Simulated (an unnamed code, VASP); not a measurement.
# Ba2MgH6: VASP beside the unnamed code, part 2 of 2

Aim: how closely do two programs agree when they are given the same cell, functional and k mesh? The cell is taken from a series of runs on this material, whose earlier steps may have relaxed, scaled, displaced or heated it; both programs get it as it stands.

VASP 6.6.1 and the unnamed code.

So far: The structure; VASP: G0W0 gap, LDA.

## 3. The unnamed code: G0W0 gap, LDA

Level of this step: the unnamed code beside VASP: G0W0 on Kohn-Sham DFT, plane waves, LDA (unnamed code).

The unnamed code runs on its default PAW (the set named soft_2) files.

The same cell, functional (in two slightly different forms) and mesh now go to the unnamed code, which takes its cutoff from its data sets.

input.yaml

```yaml
crystal:
  lattice:
    - [5.7178188869, 0.0, 0.0]
    - [-2.8589094435, 4.9517764103, 0.0]
    - [0.0, 0.0, 4.53831009]
  atoms:
    - { symbol: Ba, position: [0.6666666667, 0.3333333333, 0.26703826] }
    - { symbol: Ba, position: [0.3333333333, 0.6666666667, 0.73296174] }
    - { symbol: Mg, position: [0.0, 0.0, 0.0] }
    - { symbol: H, position: [0.8296344, 0.6592688, 0.77532671] }
    - { symbol: H, position: [0.8296344, 0.1703656, 0.77532671] }
    - { symbol: H, position: [0.3407312, 0.1703656, 0.77532671] }
    - { symbol: H, position: [0.1703656, 0.3407312, 0.22467329] }
    - { symbol: H, position: [0.1703656, 0.8296344, 0.22467329] }
    - { symbol: H, position: [0.6592688, 0.8296344, 0.22467329] }
kpoints:
  mp_grid: { grid: [3, 3, 2] }
hamiltonian:
  xc: lda
scf:
  occupations: { method: fixed }
gw:
  n_empty_bands: 85
  ecut_chi: 114.29
  qp_bands: [v2, c2]
  qp_kpoints: [[0.3333333333333, 0.0, 0.0], [0.0, 0.0, 0.0]]
  screening: { model: contour_deformation }
```

On the command line:

```bash
$ dft run input.yaml --threads 4 --pin off --max-ram 7372MiB --backend cpu --events-out ev --progress --plain --runs-dir out
```

Some long numbers in the logs are rounded to 6 decimals here.

Output:

```text
Engine: dft, aarch64-unknown-linux-gnu
Pseudopotentials: kind: paw
Pseudopotential: Ba, paw, valence charge 10, recommended cutoff 420 eV (normal), Ba.paw
Pseudopotential: Mg, paw, valence charge 10, recommended cutoff 420 eV (normal), Mg.paw
Pseudopotential: H, paw, valence charge 1, recommended cutoff 420 eV (normal), H.paw
Functional definition: SPW92
  exchange = slater_x
  correlation = pw_c
Crystal: 9 atoms, lattice volume = 128.495 Å³
Basis set: ecut = 420 eV, 2559 PW (Γ)
Bands: 27, of which v1, the nominal top of the filled ones, is band 18 counted from 1 (17 counted from 0)
Symmetry: 12 space group operations
Space group: P-3m1 (ITA 164), of the structure as read, at distance tolerance 5.0e-5 Å
k-points: 6 of 18
Non-local potential: Ba, projectors of the file, l = 0: 3, l = 1: 2, l = 2: 2, l = 3: 2
Non-local potential: Mg, projectors of the file, l = 0: 3, l = 1: 2, l = 2: 1
Non-local potential: H, projectors of the file, l = 0: 2, l = 1: 1
PAW form: soft (Blöchl's): semilocal exchange-correlation on the pseudo side does not see the compensation charge
PAW frozen core: Ba, regenerated for the run's functional, and the local potential with it (the file was generated under x = pbe(κ = 0.804, μ = 0.219515), c = pbe(β = 0.066725))
PAW frozen core: Mg, regenerated for the run's functional, and the local potential with it (the file was generated under x = pbe(κ = 0.804, μ = 0.219515), c = pbe(β = 0.066725))
PAW one-centre angular grid: Ba, 194 points (default); XC on 64 Gauss nodes
PAW one-centre angular grid: Mg, 110 points (default); XC on 64 Gauss nodes
PAW one-centre angular grid: H, 110 points (default); XC on 64 Gauss nodes
Initial density: superposition of atomic densities (neutral atoms: chi_scale 0, normalization atom), corrected by the library's trained network
Initial wavefunctions: pseudopotential atomic-orbital guess
Functional: x = slater, c = lda
SCF iter   1: F=—  HF=-13558.967193 eV  |F-HF|=—  |Δ(HF+E_count)|=         —  Δρ=1.04e-2  dr2=1.14e-1  ethr=1.77e-3  ⟨swp⟩=5.0  Hψ=676  notcnv=0  defer=35
preconditioner: auto → Resta (q_TF=auto, 2.207 Å⁻¹)  ε∞=2.9  [insulator: Δε(μ)=2.449 eV  Ē_g=11.703 eV  n_scr=26 (ndim 8)  ℏωp=16.0 eV  f_vac=0.000  ε∞_Penn≈2.9]
SCF iter   2: F=—  HF=-13558.930712 eV  |F-HF|=—  |Δ(HF+E_count)|=   3.65e-2  Δρ=4.29e-3  dr2=2.00e-2  ethr=3.17e-4  ⟨swp⟩=2.2  Hψ=229  notcnv=0  defer=41
SCF iter   3: F=—  HF=-13558.924194 eV  |F-HF|=—  |Δ(HF+E_count)|=   6.52e-3  Δρ=4.06e-4  dr2=1.76e-4  ethr=5.55e-5  ⟨swp⟩=2.2  Hψ=206  notcnv=0  defer=41
SCF iter   4: F=—  HF=-13558.924172 eV  |F-HF|=—  |Δ(HF+E_count)|=   2.17e-5  Δρ=7.73e-5  dr2=7.92e-6  ethr=4.88e-7  ⟨swp⟩=2.2  Hψ=253  notcnv=0  defer=41
SCF iter   5: F=—  HF=-13558.924173 eV  |F-HF|=—  |Δ(HF+E_count)|=   4.67e-7  Δρ=1.16e-5  dr2=1.58e-7  ethr=2.20e-8  ⟨swp⟩=2.2  Hψ=240  notcnv=0  defer=23
SCF iter   6: F=-13558.924173 eV  HF=-13558.924173 eV  |F-HF|=1.14e-9  |Δ(HF+E_count)|=   2.12e-8  Δρ=2.34e-6  dr2=6.65e-9  ethr=2.78e-10  ⟨swp⟩=12.3  Hψ=950  notcnv=0
SCF 1 converged in 6 iterations: F = -13558.924173 eV  dr2 = 6.65e-9
  greatest PAW one-centre occupation: 1.000 electrons in one spin orbital (limit 2), on the Mg atom at site 2 (counted from 0), in its partial waves of l = 1
NSCF: frozen V_eff on 6 k-points
G₀W₀ screening: q 1/6
[... further progress lines ...]
NSCF: frozen V_eff on 1 k-points
NSCF: frozen V_eff on 1 k-points
SCF converged after 6 iterations
Free energy (F): -13558.924173 eV
Harris-Foulkes:  -13558.924173 eV  (|F-HF|=1.14e-9)
Internal energy: -13558.924173 eV  (E = F + TS)
E sigma→0 (E₀):  -13558.924173 eV
Fermi energy:    5.232147 eV
--- Per-component energies (eV) ---
  E_band       = -471.016253
  E_kinetic    = 491.571528
  E_local      = -2372.574558  (includes V_loc(G=0)·N_el)
  E_nonlocal   = 223.360579
  E_hartree    = 836.969830
  E_xc         = -416.168431
  E_vxc        = -379.092958  (∫ρ·V_xc dr)
  E_paw        = -10388.583313  (= ΣΔE_a)
  E_vpaw       = -108.212749  (= ΣTr[D̂ρ^β])
  E_aug_tail   = -0.006597  (compensation charges beyond the density's cutoff)
  E_ewald      = -1934.208721
  E_core_change = 0.715511  (= ΣΔE_core)
  E_smearing   = -0.000000  (= −TS)
  E_closure    = 0.000000  (closes the sum)
  Σ components = -13558.924173   (vs F -13558.924173, Δ=0.00e0)
--- Band table (eV; the first three rows and the last of 6) ---
  k-point 0: bands = [... 14 lower, 3.1038, 3.1038, 5.1378, 5.1378, 7.8151, 8.9682, 8.9682, 10.4457, ... 5 higher]
  k-point 1: bands = [... 14 lower, 3.1337, 3.1337, 3.7067, 3.7067, 9.9159, 10.1769, 10.5338, 10.5338, ... 5 higher]
  k-point 2: bands = [... 14 lower, 3.1857, 3.6047, 4.7323, 5.2321, 8.4754, 8.6141, 8.9852, 9.2448, ... 5 higher]
  k-point 5: bands = [... 14 lower, 3.3045, 3.3070, 4.1992, 4.1992, 8.5841, 8.6520, 9.5469, 9.5469, ... 5 higher]
--- G₀W₀: contour deformation, 6 samples at zero and on the imaginary axis and 1 off it, 18 q-points, 85 empty bands' worth ---
  eigenvalues of the whole cell's RPA ε∞ on this k-mesh (on a slab, of 1 + 4πα/V) = 4.7070, 4.7070, 6.9292; static W/v taken at q = 0 is 0.165374
  bands read: the sum over 103 bands ends inside a degenerate multiplet in 3 slots, whose members it reads at an even weight; the widest, k=1: bands 103 to 104 (counted from 1) at 1/2 each
    ik  band        ε_KS         Σx   Σc(E_QP)       V_xc       Z   E_QP_lin       E_QP  E_QP is
     0    17      5.1378   -14.4109     2.4443   -11.3897  0.7548     4.5552     4.5610  root
     0    18      5.1378   -14.4109     2.4443   -11.3897  0.7548     4.5552     4.5610  root
     0    19      7.8151    -5.4054    -3.5596    -9.9768  0.8003     8.8428     8.8269  root
     0    20      8.9682    -5.7619    -4.2448   -11.2518  0.7817    10.2483    10.2132  root
     2    17      4.7323   -14.1910     2.5342   -11.0528  0.7498     4.1215     4.1284  root
     2    18      5.2321   -14.3211     2.4265   -11.3025  0.7553     4.6341     4.6400  root
     2    19      8.4754    -5.4326    -3.9087   -10.4538  0.7909     9.6115     9.5880  root
     2    20      8.6141    -5.7111    -4.0794   -10.9752  0.7857     9.8279     9.7989  root
```

It took 4.1 s on 4 threads of Arm Neoverse V2, shared host; peak memory 0.44 GiB.

## 4. Comparison

Known differences besides the potentials themselves: the two LDA forms differ slightly; fixed occupations in the unnamed code, narrow Gaussian smearing in VASP; the cutoff is 420 eV in the unnamed code and 460 eV in VASP; VASP's log shows a relativistic correction to its local exchange, the unnamed code's none; the unnamed code integrates over frequency by contour deformation, VASP on a grid of NOMEGA points; the unnamed code's G0W0 levels solve the quasiparticle equation, VASP's are linearised. Total energies have different zeros and are not compared.

The two programs side by side:

```
                   quantity  unnamed  VASP  difference
  G0W0 gap on the mesh (eV)    4.19  4.37       -0.18
Kohn-Sham gap under it (eV)    2.58  2.58       +0.01
```

## 5. Summary of results

```
difference in G0W0 gap on the mesh (G0W0 gap, LDA) : -0.18 eV
```

What this shows: The difference in G0W0 gap on the mesh is -0.18 eV (G0W0 gap, LDA). Part of the difference in the G0W0 gap can come from VASP's linearised levels. Such differences can come from data sets, numerical settings and the points named under the comparisons, not from the functional's error against experiment.

## Rerun on a finer frequency grid

The main run discussed here is shown in an earlier part, not in this one.

The frequency grid of VASP's G0W0 run drew no warning, which doesn't mean that it is fine enough. With NOMEGA = 64 and the range left to VASP, the grid reaches 232 eV, and near 10 eV its points lie 1.07 eV apart. Unless CSHIFT is set, fewer frequencies also mean a wider broadening of the response, and a wide broadening shifts the quasiparticle levels.

The rerun takes more frequencies, sets the end of the grid's dense part (OMEGAMAX), and fixes CSHIFT so that grid and broadening can be tested one at a time. After a fresh ground state and empty bands, the GW step runs with these changes:

```diff
-NBANDS = 103
+NBANDS = 104
-NOMEGA = 64
+NOMEGA = 384
+MAXMEM = 1400
+OMEGAMAX = 30
+CSHIFT = 0.2
```

MAXMEM only caps each rank's memory. NBANDS is rounded up to a multiple of the ranks. Started by `mpirun -np 8 vasp_std`, it gives these band edges in OUTCAR:

```text
 k-point   2 :       0.3333    0.0000    0.0000
  band No.  KS-energies  QP-energies   sigma(KS)   V_xc(KS)     V^pw_x(r,r')   Z            occupation Imag(sigma)
    ...
     18       2.2427       1.6435     -11.7992     -11.0060     -14.0175       0.7555       2.0000       0.0404
    ...
 k-point   1 :       0.0000    0.0000    0.0000
  band No.  KS-energies  QP-energies   sigma(KS)   V_xc(KS)     V^pw_x(r,r')   Z            occupation Imag(sigma)
    ...
     19       4.8199       5.8558      -7.8272      -9.1218      -4.5422       0.8001       0.0000      -0.0381
```

The series that tests it:

| run | NOMEGA | OMEGAMAX (eV) | CSHIFT (eV) | spacing near 10 eV (eV) | gap (eV) |
| --- | --- | --- | --- | --- | --- |
| first run | 64 | default | default | 1.07 | 4.367 |
| the same again | 64 | default | default | 1.07 | 4.365 |
| test | 192 | 30 | 0.4 | 0.30 | 4.226 |
| test | 192 | 30 | 0.2 | 0.30 | 4.212 |
| rerun | 384 | 30 | 0.2 | 0.15 | 4.212 |

Doubling the grid from 192 to 384 points moves the gap by 1 meV. Halving the broadening from 0.4 to 0.2 eV moves it by 15 meV. So the frequency integration is now good to about 0.02 eV. Differences are taken before rounding. The first run was on 1 × NVIDIA H100 80GB HBM3 (shared with other runs) with 1 MPI rank × 3 threads of AMD EPYC 7R13 (Zen 3), shared host. The new runs used another build of VASP 6.6.1, on 8 MPI ranks of AMD EPYC (Zen 3) in a virtual machine, shared host.

The quasiparticle gap on this mesh is 4.21 eV, not 4.37 eV: the first grid put it 0.15 eV (4 %) too high. The GW correction to the starting gap is +1.64 eV in place of +1.79 eV. Any other number that rests on VASP's first quasiparticle levels is still that of the coarse grid. Convergence in the bands, the response cutoff and the k mesh is a separate matter, which this test doesn't settle.

Beside the unnamed code, whose run is unchanged:

| quantity (eV) | unnamed code | VASP, first | VASP, rerun | difference, first | difference, rerun |
| --- | --- | --- | --- | --- | --- |
| G0W0 gap | 4.19 | 4.37 | 4.21 | -0.18 | -0.03 |

The two programs' G0W0 gaps were 0.18 eV apart, and now are 0.03 eV apart. Most of the first difference came from VASP's frequency grid.

[Lines on the potential files, build, host, timing and source positions are cut from VASP's logs without a mark.]

[Logs are printed without paths, hosts, clocks, repeated set-up lines and the standing remarks that a program may print on its own settings, such as how far it seeks lower states.]

[Hosts, paths, dates, database ids (printed as entryN), source tags and the programs' standing remarks are cut or masked in the printed files.]
